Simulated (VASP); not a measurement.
Mg8H:

```
CELL_PARAMETERS angstrom
-3.61457 3.61457 3.51368
3.61457 -3.61457 3.51368
3.61457 3.61457 -3.51368
ATOMIC_POSITIONS crystal
Mg 0.00000 0.00000 0.00000
Mg 0.00000 0.00000 0.50000
Mg 0.00000 0.50000 0.00000
Mg 0.00000 0.50000 0.50000
Mg 0.50000 0.00000 0.00000
Mg 0.50000 0.00000 0.50000
Mg 0.50000 0.50000 0.00000
Mg 0.50000 0.50000 0.50000
H 0.12500 0.37500 0.25000
```

| Property | Result |
| --- | --- |
| Program | VASP 6.6.1 |
| Task | relaxation of cell and atoms |
| Functional | PBE |
| Potentials or basis | VASP PAW PBE potentials, release 64 (Mg, H) |
| Cutoff | 600 eV |
| k mesh | 4 × 4 × 4 |
| Occupations | gaussian, width 0.1 eV |
| Spin | no spin polarisation |

At the start: pressure 0.5 GPa; volume 20.40 Å³/atom.

Where does the relaxation end?

Over 22 steps the energy falls by 18.7 meV/atom and the volume is 20.84 Å³/atom (+2.2 %); space group I-4m2 (No. 119, to 0.05 Å).

The path:
```csv
step,energy change (eV),largest force (eV/Å),pressure (GPa),volume (Å³)
1,0.0000,0.1707,0.46,183.63
2,-0.0154,0.1218,0.10,185.18
3,-0.0275,0.0648,-0.59,188.51
4,-0.0410,0.0972,-0.42,187.57
5,-0.0602,0.2325,0.19,184.82
6,-0.0762,0.1953,0.27,184.76
7,-0.0855,0.1388,0.38,184.60
8,-0.0947,0.0912,-0.08,186.92
9,-0.0957,0.0730,-0.28,188.00
10,-0.1012,0.0590,-0.13,187.21
11,-0.1042,0.0967,0.09,186.13
12,-0.1098,0.0980,0.09,186.07
13,-0.1231,0.0996,0.09,185.89
14,-0.1294,0.1034,0.17,185.46
15,-0.1310,0.0954,0.12,185.62
16,-0.1376,0.0797,0.07,185.98
17,-0.1526,0.0807,-0.09,187.07
18,-0.1532,0.0948,-0.34,189.27
19,-0.1586,0.0878,-0.22,188.11
20,-0.1667,0.0303,0.09,186.75
21,-0.1672,0.0259,0.19,186.33
22,-0.1683,0.0102,-0.05,187.60
```

Final structure:
```
Mg H
1.0
    -3.54105    3.54105    3.74035
     3.54105   -3.54105    3.74035
     3.54105    3.54105   -3.74035
Mg H
8 1
Direct
  0.97118 0.99283 0.02165
  0.99899 0.97260 0.52639
  0.05047 0.52882 0.02165
  0.97118 0.44953 0.47835
  0.44621 0.97260 0.97361
  0.52740 0.05379 0.52639
  0.52740 0.50101 0.97361
  0.50717 0.52882 0.47835
  0.12500 0.37500 0.25000
```

Time and hardware: the PBE cell relaxation behind this (9 atoms in its input) needed 5.3 min of wall time on one MPI rank of Intel Xeon 6975P-C (Granite Rapids). Launch command: `mpirun -np 1 vasp_std > vasp.out`. The host was shared with other jobs.

Refining the calculation:

There is a warning in the output of the VASP run above:

```
Your highest band is occupied at some k-points! Unless you are
performing a calculation for an insulator or semiconductor, without
unoccupied bands, you have included TOO FEW BANDS!! Please increase
the parameter NBANDS in file INCAR to ensure that the highest band
is unoccupied at all k-points. It is always recommended to include
a few unoccupied bands to accelerate the convergence of
molecular-dynamics runs (even for insulators or semiconductors),
since the presence of unoccupied bands improves wavefunction
prediction and helps to suppress 'band-crossings'.
```

With 13 bands the highest one wasn't always empty. A run without an empty band can't tell whether further states should be occupied, and if they should, its results are off.

So the calculation was run again with this line in the INCAR, and nothing else changed:

```
NBANDS = 19
```

The warning no longer appears.

|  | first run | second run |
| --- | --- | --- |
| relaxed volume per atom (Å³) | 20.84 | 20.84 |

Here the values hardly move, which could only be known by checking.

Both runs used VASP 6.6.1, the later one in a build with local bug fixes. The second took 12 min on one core of an Intel Xeon Platinum 8259CL, on a shared host.
